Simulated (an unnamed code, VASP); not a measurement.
**One calculation of ZrS, two programs**

The input INCAR:

```
SYSTEM = ZrS
PREC = Accurate
ENCUT = 600
EDIFF = 1E-6
ISMEAR = 0
SIGMA = 0.1
LREAL = .FALSE.
LASPH = .TRUE.
NELM = 60
ALGO = Normal
ISIF = 3
LWAVE = .FALSE.
LCHARG = .FALSE.
GGA = PS
IBRION = 2
NSW = 80
EDIFFG = -0.01
```

File KPOINTS:

```
regular mesh
0
G
  2 2 2
  0 0 0
```

The input POSCAR:

```
ZrS
1.0
    0.0000000000      2.6250000000      2.6250000000
    2.6250000000      0.0000000000      2.6250000000
    2.6250000000      2.6250000000      0.0000000000
Zr S
1 1
Direct
    0.0000000000      0.0000000000      0.0000000000
    0.5000000000      0.5000000000      0.5000000000
```

Input for the unnamed code:

```yaml
crystal:
  lattice:
    - [0.0, 2.625, 2.625]
    - [2.625, 0.0, 2.625]
    - [2.625, 2.625, 0.0]
  atoms:
    - { symbol: Zr, position: [0.0, 0.0, 0.0] }
    - { symbol: S, position: [0.5, 0.5, 0.5] }
basis:
  ecutwfc: 420
kpoints:
  mp_grid: { grid: [2, 2, 2] }
hamiltonian:
  xc: pbesol
scf:
  occupations: { method: gaussian, width: 0.1 }
output:
  forces: true
  stress: true
  eigenvalues: true
relax:
  adjacent_minimum: "off"
  f_tol: 0.01
  max_steps: 60
  cell: { stress_tol: 0.05 }
```

Alike in both runs: task relaxation of cell and atoms; functional PBEsol; k mesh 2 × 2 × 2; occupations gaussian, width 0.1 eV; no spin polarisation.

|  | VASP | unnamed code |
| --- | --- | --- |
| version | VASP 6.6.1 | unnamed code |
| potentials or method | VASP PAW PBE potentials, release 64 (Zr_sv, S) | scalar-relativistic, plane waves, PAW |
| plane-wave cutoff (eV) | 600 | 420 |
| valence electrons in the cell | 18 | 18 |

|  | VASP | unnamed code | unnamed code less VASP |
| --- | --- | --- | --- |
| gap on the k mesh at the Fermi level, each at its own relaxed structure (eV) | none | none | - |
| relaxed volume (Å³/atom) | 17.22 | 17.20 | -0.019 |
| relaxed cell length with the largest relative difference (Å) | 3.652 | 3.651 | -0.0013 |
| energy change over the relaxation (meV/atom) | -20 | -21 | -1.2 |

A gap of «none» marks a metal or a gap that the smearing closes.

Caveats: the k mesh is coarse (spacing up to 1.04 Å⁻¹), so the values aren't converged; the bands computed are all filled at some k points, so no gap is given; the PAW data sets were made with another functional, which shifts forces and pressure a little (VASP).

Run times:

|  | unnamed code | VASP |
| --- | --- | --- |
| wall time | 1.5 s | not given |
| run on | 1 thread | 1 core |
| processor | Intel Xeon 6975P-C (Granite Rapids) | AMD EPYC 7R43 (Zen 3) |
| launch command | `dft run input.yaml --threads 1 --pin off --max-ram 2560MiB --backend cpu --events-out ev --progress --plain --runs-dir out` | `mpirun -np 1 vasp_std > vasp.out` |

Each run was timed once on a shared host, so it is rough. The unnamed code's time covers its whole relaxation, of 5 steps. The unnamed code was a development build.

A second look at the settings:

There is a warning in the output of the VASP run above:

```
Your highest band is occupied at some k-points! Unless you are
performing a calculation for an insulator or semiconductor, without
unoccupied bands, you have included TOO FEW BANDS!! Please increase
the parameter NBANDS in file INCAR to ensure that the highest band
is unoccupied at all k-points. It is always recommended to include
a few unoccupied bands to accelerate the convergence of
molecular-dynamics runs (even for insulators or semiconductors),
since the presence of unoccupied bands improves wavefunction
prediction and helps to suppress 'band-crossings'.
```

With 13 bands the highest one wasn't always empty. A run without an empty band can't tell whether further states should be occupied, and if they should, its results are off.

So the calculation was run again with this line in the INCAR, and nothing else changed:

```
NBANDS = 19
```

The warning no longer appears.

|  | first run | second run |
| --- | --- | --- |
| relaxed volume per atom (Å³) | 17.22 | 17.22 |
| relaxed length of the first cell vector (Å) | 3.652 | 3.652 |

Here the values hardly move, which could only be known by checking.

Both runs used VASP 6.6.1, the later one in a build with local bug fixes.
